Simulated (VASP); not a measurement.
# PbO (Litharge) (P4/nmm) in VASP: a series of runs

One crystal, PbO (Litharge), is run at these levels: PBE; tasks: G0W0 quasiparticle levels.

Everything below comes from runs of VASP 6.6.1. Logs are shortened: lines on timing, memory, paths and dates and some standing lists are left out, and cuts for length are marked.

**1. Starting point**

The structure is tetragonal, space group P4/nmm (No. 129). Conventional cell: a = 3.990 Å, b = 3.990 Å, c = 5.010 Å, α = 90.00°, β = 90.00°, γ = 90.00°. Around Pb (site symmetry 4mm) lie 4 O at 2.33 Å. Around O (site symmetry -4m2) lie 4 Pb at 2.33 Å.

**2. G0W0 quasiparticle levels, PBE**

Input file POSCAR:

```
PbO
1.0
    3.9900000000      0.0000000000      0.0000000000
    0.0000000000      3.9900000000      0.0000000000
    0.0000000000      0.0000000000      5.0100000000
Pb O
2 2
Direct
    0.5000000000      0.0000000000      0.7600000000
    0.0000000000      0.5000000000      0.2400000000
    0.5000000000      0.5000000000      0.0000000000
    0.0000000000      0.0000000000      0.0000000000
```

Input file INCAR.step1:

```
SYSTEM = PbO
PREC     = Accurate       ! precision mode
ENCUT    = 500            ! plane-wave cutoff, eV
EDIFF    = 1E-8           ! SCF threshold, eV
ISMEAR   = 0              ! smearing method
SIGMA    = 0.01           ! smearing width, eV
LREAL    = .False.        ! projectors in reciprocal space
LASPH    = .True.         ! aspherical terms in the spheres
NELM     = 100            ! most SCF steps
ALGO     = Fast           ! electronic algorithm
LWAVE    = .True.         ! write WAVECAR
LCHARG   = .False.        ! write CHGCAR
GGA      = PE             ! functional
KPAR     = 4
```

Input file INCAR.step2:

```
SYSTEM = PbO
PREC     = Accurate       ! precision mode
ENCUT    = 500            ! plane-wave cutoff, eV
EDIFF    = 1E-8           ! SCF threshold, eV
ISMEAR   = 0              ! smearing method
SIGMA    = 0.01           ! smearing width, eV
LREAL    = .False.        ! projectors in reciprocal space
LASPH    = .True.         ! aspherical terms in the spheres
NELM     = 1              ! most SCF steps
ALGO     = Exact          ! electronic algorithm
LWAVE    = .True.         ! write WAVECAR
LCHARG   = .False.        ! write CHGCAR
GGA      = PE             ! functional
NBANDS   = 354            ! bands
LOPTICS  = .True.         ! frequency-dependent dielectric function
ISTART   = 1            
KPAR     = 4
```

Input file INCAR.step3:

```
SYSTEM = PbO
PREC     = Accurate       ! precision mode
ENCUT    = 500            ! plane-wave cutoff, eV
EDIFF    = 1E-8           ! SCF threshold, eV
ISMEAR   = 0              ! smearing method
SIGMA    = 0.01           ! smearing width, eV
LREAL    = .False.        ! projectors in reciprocal space
LASPH    = .True.         ! aspherical terms in the spheres
ALGO     = EVGW0          ! electronic algorithm
LWAVE    = .False.        ! write WAVECAR
LCHARG   = .False.        ! write CHGCAR
GGA      = PE             ! functional
NELMGW   = 1            
NBANDS   = 354            ! bands
ENCUTGW  = 150            ! cutoff of the response function
NOMEGA   = 50             ! frequency points
PRECFOCK = Fast         
ISTART   = 1            
NBANDSGW = 30           
KPAR     = 4
```

Input file KPOINTS:

```
regular mesh
0
Gamma
  4 4 2
  0 0 0
```

Potentials or basis: VASP PAW PBE potentials, release 64 (Pb_d_GW, O_GW).

Command:

```
cat potpaw_PBE.64/Pb_d_GW/POTCAR potpaw_PBE.64/O_GW/POTCAR > POTCAR
cp INCAR.step1 INCAR
mpirun -np 4 vasp_std > vasp.out
cp INCAR.step2 INCAR
mpirun -np 4 vasp_std > vasp.out
cp INCAR.step3 INCAR
mpirun -np 4 vasp_std > vasp.out
```

OUTCAR:

```text
SYSTEM = PbO
   PREC = Accurate
   ENCUT = 500
   EDIFF = 1E-8
   ISMEAR = 0
   LREAL = .False.
   LASPH = .True.
   GGA = PE
   NELMGW = 1
   ENCUTGW = 150
   PRECFOCK = Fast
   ISTART = 1

 ion  position               nearest neighbor table
   1  0.500  0.000  0.760-   3 2.33   4 2.33   3 2.33   4 2.33
   2  0.000  0.500  0.240-   3 2.33   4 2.33   4 2.33   3 2.33
   3  0.500  0.500  0.000-   1 2.33   2 2.33   1 2.33   2 2.33
   4  0.000  0.000  0.000-   1 2.33   2 2.33   2 2.33   1 2.33

  LATTYP: Found a simple tetragonal cell.
 ALAT       =     3.9900000000
 C/A-ratio  =     1.2556390977

  Lattice vectors:

 A1 = (   3.9900000000,   0.0000000000,   0.0000000000)
 A2 = (   0.0000000000,   3.9900000000,   0.0000000000)
 A3 = (   0.0000000000,   0.0000000000,   5.0100000000)

Analysis of symmetry for initial positions (statically):
=====================================================================
 Subroutine PRICEL returns:
 Original cell was already a primitive cell.

 Routine SETGRP: Setting up the symmetry group for a
 simple tetragonal supercell.

 Subroutine GETGRP returns: Found 16 space group operations
 (whereof  8 operations were pure point group operations)
 out of a pool of 16 trial point group operations.

The static configuration has the point symmetry D_2d.
 The point group associated with its full space group is D_4h.

Analysis of symmetry for dynamics (positions and initial velocities):
=====================================================================
 Subroutine PRICEL returns:
 Original cell was already a primitive cell.

 Routine SETGRP: Setting up the symmetry group for a
 simple tetragonal supercell.

 Subroutine GETGRP returns: Found 16 space group operations
 (whereof  8 operations were pure point group operations)
 out of a pool of 16 trial point group operations.

The dynamic configuration has the point symmetry D_2d.
 The point group associated with its full space group is D_4h.

 Subroutine INISYM returns: Found 16 space group operations
 (whereof  8 operations are pure point group operations),
 and found     1 'primitive' translations

----------------------------------------------------------------------------------------

                                     Primitive cell

  volume of cell :      79.7597

  direct lattice vectors                    reciprocal lattice vectors
     3.990000000  0.000000000  0.000000000     0.250626566  0.000000000  0.000000000
     0.000000000  3.990000000  0.000000000     0.000000000  0.250626566  0.000000000
     0.000000000  0.000000000  5.010000000     0.000000000  0.000000000  0.199600798

  length of vectors
     3.990000000  3.990000000  5.010000000     0.250626566  0.250626566  0.199600798

  position of ions in fractional coordinates (direct lattice)
     0.500000000  0.000000000  0.760000000
     0.000000000  0.500000000  0.240000000
     0.500000000  0.500000000  0.000000000
     0.000000000  0.000000000  0.000000000

  ion indices of the primitive-cell ions
   primitive index   ion index
                 1           1
                 2           2
                 3           3
                 4           4

----------------------------------------------------------------------------------------

 KPOINTS: regular mesh

Automatic generation of k-mesh.
 Grid dimensions read from file:
 generate k-points for:    4    4    2

 Generating k-lattice:

  Cartesian coordinates                     Fractional coordinates (reciprocal lattice)
     0.062656642  0.000000000  0.000000000     0.250000000  0.000000000  0.000000000
     0.000000000  0.062656642  0.000000000     0.000000000  0.250000000  0.000000000
     0.000000000  0.000000000  0.099800399     0.000000000  0.000000000  0.500000000

  Length of vectors
     0.062656642  0.062656642  0.099800399

  Shift w.r.t. Gamma in fractional coordinates (k-lattice)
     0.000000000  0.000000000  0.000000000

 Subroutine IBZKPT returns following result:
 ===========================================

 Found     12 irreducible k-points:

 Following reciprocal coordinates:
            Coordinates               Weight
  0.000000  0.000000  0.000000      1.000000
  0.250000  0.000000  0.000000      4.000000
  0.500000  0.000000  0.000000      2.000000
  0.250000  0.250000  0.000000      4.000000
  0.500000  0.250000  0.000000      4.000000
  0.500000  0.500000  0.000000      1.000000
  0.000000  0.000000  0.500000      1.000000
  0.250000  0.000000  0.500000      4.000000
  0.500000  0.000000  0.500000      2.000000
  0.250000  0.250000  0.500000      4.000000
  0.500000  0.250000  0.500000      4.000000
  0.500000  0.500000  0.500000      1.000000
   k-points           NKPTS =     12   k-points in BZ     NKDIM =     32   number of bands    NBANDS=    354
   number of dos      NEDOS =    301   number of ions     NIONS =      4
   total plane-waves  NPLWV =  36000
   dimension x,y,z NGX =    30 NGY =   30 NGZ =   40
   dimension x,y,z NGXF=    60 NGYF=   60 NGZF=   80
   ions per type =               2   2
   NGX,Y,Z   is equivalent  to a cutoff of  12.50, 12.50, 13.27 a.u.
   NGXF,Y,Z  is equivalent  to a cutoff of  25.00, 25.00, 26.55 a.u.
 SYSTEM =  PbO
   PREC   = accura    normal or accurate (medium, high low for compatibility)
   ISTART =      1    job   : 0-new  1-cont  2-samecut
   ICHARG =      0    charge: 1-file 2-atom 10-const
   ISPIN  =      1    spin polarized calculation?
   LNONCOLLINEAR =      F non collinear calculations
   LSORBIT =      F    spin-orbit coupling
   LASPH  =      T    aspherical Exc in radial PAW
   ENCUT  =  500.0 eV  36.75 Ry    6.06 a.u.   7.27  7.27  9.13*2*pi/ulx,y,z
   NELM   =     60;   NELMIN=  2; NELMDL=  0     # of ELM steps
   EDIFF  = 0.1E-07   stopping-criterion for ELM
   LREAL  =      F    real-space projection
   EDIFFG = 0.1E-06   stopping-criterion for IOM
   NSW    =      0    number of steps for IOM
   IBRION =     -1    ionic relax: 0-MD 1-quasi-New 2-CG
   NFREE  =      0    steps in history (QN), initial steepest desc. (CG)
   ISIF   =      0    stress and relaxation
   ISYM   =      3    0-nonsym 1-usesym 2-fastsym
   POTIM  = 0.5000    time-step for ionic-motion
   TEBEG  =    0.0;   TEEND  =   0.0 temperature during run
   PSTRESS=    0.0 pullay stress
   NELECT =      44.0000    total number of electrons
   NUPDOWN=      -1.0000    fix difference up-down
   EMIN   =  10.00;   EMAX   =-10.00  energy-range for DOS
   EFERMI =   0.00;   METHOD = LEGACY
   ISMEAR =     0;   SIGMA  =   0.01  broadening in eV -4-tet -1-fermi 0-gaus
   EFERMI_NEDOS =   21; number of points for ismear=-14 and -15
   IALGO  =     38    algorithm
   IMIX   =      4    mixing-type and parameters
     AMIX     =   0.40;   BMIX     =  1.00
     AMIX_MAG =   1.60;   BMIX_MAG =  1.00
  volume/ion in A,a.u.               =      19.94       134.56
  Fermi-wavevector in a.u.,A,eV,Ry     =   1.342655  2.537251 24.527541  1.802723
  Thomas-Fermi vector in A             =   2.470792
   LORBIT       =      0    0 simple, 1 ext, 2 COOP (PROOUT), +10 PAW based schemes
   GGA     = PE    functional components
   LHFCALC =     T    Hartree Fock is set to
   PRECFOCK=fast      Normal, Fast or Accurate (Low or Medium for compatibility)
   ENCUT4O =  -1.0   cutoff for four orbital integrals eV
   NKREDX  =     1    reduce k-point grid by
   NKREDY  =     1    reduce k-point grid by
   NKREDZ  =     1    reduce k-point grid by
   AEXX    =    1.0000 exact exchange contribution
   HFSCREEN=    0.0000 screening length (either q_TF or 0.3 A-1)
   HFSCREENC=   0.0000 screening length for correlation (either q_TF or 0.3 A-1)
   ENCUTFOCK=  -1.0 apply spherical cutoff to Coloumb kernel
   IVDW    =     0    specifies the selected vdW correction
   LEPSILON=     F    determine dielectric tensor
   LRPA    =     F    only Hartree local field effects (RPA)
   LRPAFORCE           =     F    calculate RPA forces
   ENCUTGW             = 150.0    cutoff for response function in eV
   ENCUTGWSOFT         = 120.0    soft cutoff for Coulomb kernel in GW response function in eV
   ENCUTLF             =  -1.0    cutoff for local field effects
   NELMGW              =     1    number of iterations in solving QP/BSE equation
   NELMHF              =     1    number of iterations in the inner HF iteration
   NKREDLFX            =     1    NKREDLFY  =   1   NKREDLFZ  =   1
 non-spin polarized calculation
 Gauss-broadening in eV      SIGMA  =   0.01
  energy-cutoff  :      500.00
  volume of cell :       79.76
 maximum number of plane-waves:      2051
 NGX is ok and might be reduce to    30
  NGX = 16; NGY = 16; NGZ = 20
   NGX = 15   NGY = 15   NGZ = 19
 maximum number of plane-waves:       344

 QP shifts <psi_nk| G(iteration)W_0 |psi_nk>: iteration 1
 for sc-GW calculations column KS-energies equals QP-energies in previous step
 and V_xc(KS)=  KS-energies - (<T + V_ion + V_H > + <T+V_H+V_ion>^1  + <V_x>^1)

 k-point   1 :       0.0000    0.0000    0.0000
  band No.  KS-energies  QP-energies   sigma(KS)   V_xc(KS)     V^pw_x(r,r')   Z            occupation Imag(sigma)

      1    -136.0587    -163.6455     -29.0781       5.4405     -36.1566       0.7992       2.0000       1.5105
      2    -136.0587    -163.6455     -29.0781       5.4405     -36.1566       0.7992       2.0000       1.5105
      3     -15.8578     -18.0703     -21.0302     -18.1088     -29.6232       0.7574       2.0000       2.6425
      4     -15.3384     -19.7641     -21.6312     -15.8527     -28.9388       0.7659       2.0000       2.0327
      5     -13.5681     -22.6733     -21.1217      -9.9685     -25.3202       0.8164       2.0000       1.0222
      6     -13.5681     -22.6733     -21.1217      -9.9685     -25.3202       0.8164       2.0000       1.0222
[... 22 lines left out ...]
     29       9.8631      10.2140      -8.5124      -8.9268      -4.5907       0.8466       0.0000      -0.7721
     30      10.4312      10.5943      -6.8211      -7.0111      -2.7216       0.8588       0.0000      -0.8003

 k-point   2 :       0.2500    0.0000    0.0000
  band No.  KS-energies  QP-energies   sigma(KS)   V_xc(KS)     V^pw_x(r,r')   Z            occupation Imag(sigma)

      1    -136.0586    -163.7151     -29.0781       5.4412     -36.1566       0.8012       2.0000       1.5105
      2    -136.0586    -163.7151     -29.0781       5.4412     -36.1566       0.8012       2.0000       1.5105
      3     -15.7402     -18.2930     -21.2086     -17.8380     -29.6160       0.7574       2.0000       2.5371
      4     -15.3830     -19.5612     -21.6185     -16.1586     -29.0829       0.7652       2.0000       2.0978
      5     -13.5382     -22.6632     -21.1364      -9.9564     -25.3250       0.8162       2.0000       1.0109
      6     -13.5382     -22.6632     -21.1364      -9.9564     -25.3250       0.8162       2.0000       1.0109
[... 22 lines left out ...]
     29      10.3367      10.6014      -7.9065      -8.2173      -3.9033       0.8519       0.0000      -0.7844
     30      13.2262      13.7022      -8.4283      -8.9829      -4.0145       0.8584       0.0000      -0.9718

 k-point   3 :       0.5000    0.0000    0.0000
  band No.  KS-energies  QP-energies   sigma(KS)   V_xc(KS)     V^pw_x(r,r')   Z            occupation Imag(sigma)
[... 301 lines left out ...]
     29      13.3535      13.6989      -8.4963      -8.8991      -4.0658       0.8575       0.0000      -0.8918
     30      13.3535      13.6989      -8.4963      -8.8991      -4.0658       0.8575       0.0000      -0.8918

 k-point  12 :       0.5000    0.5000    0.5000
  band No.  KS-energies  QP-energies   sigma(KS)   V_xc(KS)     V^pw_x(r,r')   Z            occupation Imag(sigma)

      1    -136.0587    -163.6395     -29.0775       5.4404     -36.1561       0.7990       2.0000       1.5106
      2    -136.0587    -163.6395     -29.0775       5.4404     -36.1561       0.7990       2.0000       1.5106
      3     -15.5040     -19.2126     -21.5744     -16.7085     -29.3374       0.7622       2.0000       2.2256
      4     -15.5040     -19.2126     -21.5744     -16.7085     -29.3374       0.7622       2.0000       2.2256
      5     -13.4467     -22.6133     -21.1087      -9.8488     -25.1836       0.8141       2.0000       0.9278
      6     -13.4467     -22.6133     -21.1087      -9.8488     -25.1836       0.8141       2.0000       0.9278
[... 22 lines left out ...]
     29      13.5331      13.7438      -8.5032      -8.7473      -4.1167       0.8627       0.0000      -0.8640
     30      13.5331      13.7438      -8.5032      -8.7473      -4.1167       0.8627       0.0000      -0.8640
```

It took 8.4 min on 4 MPI ranks of Intel Xeon Platinum 8259CL at 2.50GHz (Skylake/Cascade Lake), shared host; peak memory 1.4 GiB.

What came out:

| Property | Result |
| --- | --- |
| Band gap on the k mesh, mean-field level | 1.15 eV, indirect (least direct gap 2.10 eV) |
| Quasiparticle gap | 2.23 eV |
| Least direct quasiparticle gap | 2.83 eV |

Caveat: the k mesh is coarse (spacing up to 0.63 Å⁻¹), so the values aren't converged; screening cutoff and mesh are small and nothing is extrapolated, so the quasiparticle values aren't converged; spin-orbit coupling is left out, which as a rule narrows the gap of such compounds by several tenths of an eV. A k mesh can miss the band edges.

(Part 1 of 2 ends here.)

Follow-up:

There is a warning in the output of the VASP run above:

```
Automatic setting of frequency mesh for GW failed. Frequency mesh
properly not suitable for determining QP energies. Consider
increasing number of kpoints.
```

The frequency grid, with NOMEGA = 50 and OMEGAMAX left to VASP, is too coarse for a Kohn–Sham gap of 1.15 eV. The warning speaks of k-points, but it appears when OMEGAMAX/NOMEGA is more than about half the Kohn–Sham gap, and a denser frequency grid ends it on the same k mesh.

So the calculation was run again with these lines in the INCAR, all else as before:

```
NOMEGA = 96
OMEGAMAX = 30
```

The warning no longer appears. A third run, with NOMEGA = 192, tests whether that is enough.

|  | first run | second run | third run |
| --- | --- | --- | --- |
| quasiparticle gap (eV) | 2.23 | 1.60 | 1.59 |
| least direct quasiparticle gap (eV) | 2.83 | 2.09 | 2.07 |

The coarse grid made the gap 0.63 eV wider than the second run's. Refining further moves it by only 0.01 eV, so about 1.59 eV is the value to keep from these settings. The k mesh, the bands and the response cutoff are unchanged, so this says nothing about their convergence.

All runs used VASP 6.6.1, the later ones in a build with local bug fixes that don't change this comparison. The second took 33 min on one core of an Intel Xeon Platinum 8375C, on a shared host.
